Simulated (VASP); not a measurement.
# BaTiO3: excitons from the Bethe-Salpeter equation, part 4 of 4

What does the electron-hole attraction do to the spectrum of BaTiO3? The cell has space group R3m. The start is a cell from a database of measured crystal structures.

VASP 6.6.1, plane waves and PAW; the level of theory is named at each step.

So far, lowest excitation (eV): step 5 (BSE, Tamm-Dancoff, BSE on G0W0 on r2SCAN) 4.13; step 6 (without the electron-hole attraction) 4.59.

**7. Independent quasiparticles**

This step: BSE on G0W0 on r2SCAN, independent quasiparticles, no spin polarisation; plane waves and PAW (Ba_sv_GW, Ti_sv_GW, O_GW) (VASP 6.6.1).

With LADDER and LHARTREE off the pairs don't interact at all, so the lowest line must equal the direct gap.

Contents of INCAR:

```
SYSTEM = BaTiO3
PREC = Accurate
ENCUT = 440
ISMEAR = 0
SIGMA = 0.01
LREAL = .FALSE.
METAGGA = R2SCAN
LASPH = .TRUE.
NBANDS = 152
ALGO = BSE
NBANDSO = 4
NBANDSV = 5
OMEGAMAX = 25
NEDOS = 1000
CSHIFT = 0.1
PRECFOCK = Fast
LWAVE = .FALSE.
LCHARG = .FALSE.
ENCUTGW = 100
ANTIRES = 0
LADDER = .FALSE.
LHARTREE = .FALSE.
```

Contents of POSCAR:

```
BaTiO3
1.0
    2.8273666084      1.6323808724      2.3183934932
   -2.8273666084      1.6323808724      2.3183934932
    0.0000000000     -3.2647617449      2.3183934932
Ba Ti O
1 1 3
Direct
    0.0000000000      0.0000000000      0.0000000000
    0.4845000000      0.4845000000      0.4845000000
    0.5086000000      0.5086000000      0.0175000000
    0.0175000000      0.5086000000      0.5086000000
    0.5086000000      0.0175000000      0.5086000000
```

Contents of KPOINTS:

```
Automatic mesh
0
Gamma
6 6 6
0 0 0
```

Potentials, in the order of the species: Ba_sv_GW, Ti_sv_GW and O_GW (PBE family, release 64).

Command:

```
$ mpirun -np 8 vasp_std
```

Log:

```text
[banner, memory and clock lines left out]
 LDA part: xc-table for (None), standard interpolation
 found WAVECAR, reading the header
 POSCAR, INCAR and KPOINTS ok, starting setup
 FFT: planning ... GRIDC
 FFT: planning ... GRID_SOFT
 FFT: planning ... GRID
 reading WAVECAR
 the WAVECAR file was read successfully
 initial charge from wavefunction
 available memory per node:     59.40 GB, setting MAXMEM to     60826

 Doing            0  frequencies on each core in blocks of            0
 parallelization over k-points
 Using distributed matrix
 Using distributed eigensolver
 allocating two-electron 4 orbital integral table    4    5    4    5
 BSE setting up matrix
 available memory per node:     59.08 GB, setting MAXMEM to     60497
 Calculate matrix elements of the BSE Hamiltonian:
 Workload is divided into blocks of two-electron 4 orbital integrals computed in
  parallel.
 Each block/integral has dimensions  of (   4,   5,   4,   5) orbitals
 Total number of blocks/integrals:                23436
 Number of spins:                                     1
 Number of kpoints:                                 216
 Spin channel:                                        1
  Number of blocks of unoccupied bands:               1
  Number of blocks of occupied bands:                 1
 Number of rows/columns of blocks:                  216

                                                        Time (sec)
               Integrals                 Ranks       Real         CPU
  [         1 -       1728/     23436]     8         0.08        0.00
  [      1729 -       3456/     23436]     8         0.16        0.00
  [      3457 -       5184/     23436]     8         0.23        0.00
  [      5185 -       6912/     23436]     8         0.31        0.00
  [      6913 -       8640/     23436]     8         0.39        0.00
  [      8641 -      10368/     23436]     8         0.48        0.00
  [     10369 -      12096/     23436]     8         0.56        0.00
  [     12097 -      13824/     23436]     8         0.64        0.00
  [     13825 -      15552/     23436]     8         0.72        0.00
  [     15553 -      17280/     23436]     8         0.80        0.00
  [     17281 -      19008/     23436]     8         0.87        0.00
  [     19009 -      20736/     23436]     8         0.95        0.00
  [     20737 -      22464/     23436]     8         1.03        0.00
  [     22465 -      23328/     23436]     8         1.07        0.00
  [     23329 -      23436/     23436]     8         1.08        0.00

[... 8 parts as in an earlier step ...]
```

Elapsed: 8.4 s, on 8 MPI ranks of Intel Xeon 6975P-C (Granite Rapids), shared host; peak memory 4 GiB; 63 s of CPU time.

OUTCAR, selected parts (step 7):

```text
   NELECT =      40.0000    total number of electrons

 E-fermi :   7.1390

[... 8 parts as in an earlier step ...]

[... 2 further parts left out ...]
```

The imaginary dielectric function has structure finer than the step of the table below, so its rows give means over 0.5 eV, whole bins alone (the curve runs from 0 to 25 eV). Peaks (eV: height): xx 5.68: 5.04, 6.43: 6.88, 7.93: 3.15, 8.83: 3.49, 10.21: 1.75; zz 5.26: 3.12, 6.43: 5.54, 7.93: 2.83, 8.38: 2.64, 8.83: 3.72.

From 4 filled and 5 empty bands alone, without any pair above OMEGAMAX = 25 eV, so strength is missing wherever others contribute; lines are broadened by CSHIFT, which also makes the tail under the first line. Table of imaginary dielectric function by photon energy; means over each step:

| photon energy (eV) | xx | zz |
| --- | --- | --- |
| 0.5 | 0.00400 | 0.00309 |
| 1.0 | 0.00834 | 0.00642 |
| 1.5 | 0.0134 | 0.0103 |
| 2.0 | 0.0199 | 0.0152 |
| 2.5 | 0.0288 | 0.0219 |
| 3.0 | 0.0424 | 0.0320 |
| 3.5 | 0.0659 | 0.0491 |
| 4.0 | 0.119 | 0.0859 |
| 4.5 | 0.439 | 0.263 |
| 5.0 | 1.79 | 1.39 |
| 5.5 | 3.98 | 2.70 |
| 6.0 | 5.42 | 3.96 |
| 6.5 | 6.67 | 4.72 |
| 7.0 | 3.48 | 3.09 |
| 7.5 | 2.22 | 2.05 |
| 8.0 | 2.18 | 1.98 |
| 8.5 | 2.13 | 2.33 |
| 9.0 | 2.33 | 2.54 |
| 9.5 | 1.31 | 1.52 |
| 10.0 | 1.04 | 0.979 |
| 10.5 | 0.611 | 0.480 |
| 11.0 | 0.163 | 0.177 |
| 11.5 | 0.0905 | 0.0934 |
| 12.0 | 0.0516 | 0.0513 |
| 12.5 | 0.0267 | 0.0238 |
| 13.0 | 0.0190 | 0.0175 |
| 13.5 | 0.0150 | 0.0137 |
| 14.0 | 0.0123 | 0.0111 |
| 14.5 | 0.0102 | 0.00923 |
| 15.0 | 0.00868 | 0.00780 |
| 15.5 | 0.00747 | 0.00668 |
| 16.0 | 0.00647 | 0.00575 |
| 16.5 | 0.00565 | 0.00505 |
| 17.0 | 0.00500 | 0.00444 |
| 17.5 | 0.00444 | 0.00393 |
| 18.0 | 0.00396 | 0.00350 |
| 18.5 | 0.00356 | 0.00315 |
| 19.0 | 0.00323 | 0.00284 |
| 19.5 | 0.00292 | 0.00256 |
| 20.0 | 0.00265 | 0.00233 |
| 20.5 | 0.00242 | 0.00213 |
| 21.0 | 0.00222 | 0.00195 |
| 21.5 | 0.00204 | 0.00178 |
| 22.0 | 0.00187 | 0.00164 |
| 22.5 | 0.00174 | 0.00152 |
| 23.0 | 0.00160 | 0.00140 |
| 23.5 | 0.00148 | 0.00130 |
| 24.0 | 0.00138 | 0.00120 |
| 24.5 | 0.00129 | 0.00111 |

The lowest excitation lies at 4.585 eV, +455 meV against the Tamm-Dancoff singlet. No second mesh in this session tests these energies, peaks and heights.

**8. Summary**

This step: BSE on G0W0 on r2SCAN; plane waves and PAW (VASP 6.6.1).

Derived from the runs above.

Cost is wall time times ranks on a shared host, for this step alone, without the steps before it. Excitations by level:

```csv
level,first excitation (eV),cost (core minutes)
"BSE, Tamm-Dancoff",4.13,5.87
without the electron-hole attraction,4.585,2.93
independent quasiparticles,4.585,1.12
```

**9. Outcome**

* BSE, Tamm-Dancoff: lowest vertical excitation 4.130 eV; direct gap 4.585 eV
* without the electron-hole attraction: lowest vertical excitation 4.585 eV; direct gap 4.585 eV
* independent quasiparticles: lowest vertical excitation 4.585 eV; direct gap 4.585 eV

In words: The Bethe-Salpeter equation puts the lowest vertical singlet excitation at 4.130 eV, 0.46 eV below the direct gap of 4.585 eV; the states within 10 meV of it carry 0 % of the strength of the strongest such group among the lowest 40 states. The attraction moves the centre of weight of eps2 xx over the computed range by -1.31 eV against the run without the attraction. The spectra were run on one mesh, so the distance from the gap isn't shown to be converged; coarse meshes tend to overstate it. Bands, response cutoff and mesh of the GW step weren't tested in this session. Only vertical pairs enter; the least gap on the mesh is indirect, 4.238 eV, and its phonon-assisted absorption is absent. Only the bands set by NBANDSO and NBANDSV form pairs, and any pair above OMEGAMAX = 25 eV is dropped, so the spectrum is that of this window; the window can cut degenerate bands, and the ratio of directions in the curves is that of the window, not of the crystal. Spin-orbit coupling is left out; with Ba in the cell it can split or shift band edges, by an amount that depends on which atoms form them and isn't tested here. Not tabulated here, as repeats of values shown or as unfit to read for their mesh, reference level or band range: eps2 curves (empty bands); eps1 curves and static values (BSE, empty bands, independent quasiparticles, without the electron-hole attraction); line lists of runs without attraction (independent quasiparticles, without the electron-hole attraction).

**Correction: the frequency grid was too coarse**

The run discussed here is from an earlier part, so its input isn't shown above.

VASP gave no warning about it, but the frequency grid of the G0W0 run is coarse. With NOMEGA = 48 and the range left to VASP, the grid reaches 386 eV, and near 10 eV its points lie 1.04 eV apart. Unless CSHIFT is set, fewer frequencies also mean a wider broadening of the response, and a wide broadening shifts the quasiparticle levels.

The cure is more frequencies, with the end of the grid's dense part (OMEGAMAX) set by hand. CSHIFT is fixed as well, or the broadening would change with every grid. After a fresh ground state and empty bands, the GW step runs with these changes:

```diff
-NOMEGA = 48
+NOMEGA = 384
+KPAR = 2
+MAXMEM = 1400
+OMEGAMAX = 30
+CSHIFT = 0.2
```

MAXMEM only caps each rank's memory and KPAR shares the k points among the ranks. The series that tests it:

| run | NOMEGA | OMEGAMAX (eV) | CSHIFT (eV) | spacing near 10 eV (eV) | gap (eV) | wall time |
| --- | --- | --- | --- | --- | --- | --- |
| first run | 48 | default | default | 1.04 | 4.238 | 12 min |
| the same again | 48 | default | default | 1.04 | 4.239 | 16 min |
| test | 192 | 30 | 0.4 | 0.31 | 4.081 | 17 min |
| test | 192 | 30 | 0.2 | 0.31 | 4.068 | 17 min |
| rerun | 384 | 30 | 0.2 | 0.15 | 4.061 | 17 min |

Doubling the grid from 192 to 384 points moves the gap by 7 meV. Halving the broadening from 0.4 to 0.2 eV moves it by 13 meV. The rerun is thus converged in the frequency integration to about 0.02 eV. The first run was on 8 MPI ranks of Intel Xeon 6975P-C (Granite Rapids), shared host. The new runs used another build of VASP 6.6.1, on 16 MPI ranks of AMD EPYC (Zen 4) in a virtual machine, shared host.

The Bethe-Salpeter steps read the quasiparticle levels and the screening, so they were run again on the new ones:

| step | lowest excitation, first (eV) | rerun (eV) | below the direct gap, first (eV) | below it, rerun (eV) | wall time |
| --- | --- | --- | --- | --- | --- |
| BSE, Tamm-Dancoff | 4.130 | 3.973 | 0.455 | 0.442 | 44 s → 1.9 min |
| without the electron-hole attraction | 4.585 | 4.415 | 0.000 | 0.000 | 22 s → 79 s |
| independent quasiparticles | 4.585 | 4.415 | 0.000 | 0.000 | 8.4 s → 33 s |

The quasiparticle gap on this mesh is 4.06 eV, not 4.24 eV: the first grid put it 0.18 eV (4 %) too high. The smallest direct gap goes from 4.58 to 4.41 eV. Any other number above that rests on the quasiparticle levels is still that of the coarse grid. The reruns keep the bands, response cutoff and k mesh of the first, so they say nothing about convergence in those.

[Lines on the potential files, build, host, timing and source positions are cut from VASP's logs without a mark.]

[Logs are printed without paths, hosts, clocks, repeated set-up lines and the standing remarks that a program may print on its own settings, such as how far it seeks lower states.]

[Hosts, paths, dates, database ids (printed as entryN), source tags and the programs' standing remarks are cut or masked in the printed files.]

[Pressures printed for these runs are not shown converged in the cutoff: they can be off by several GPa and have the wrong sign.]
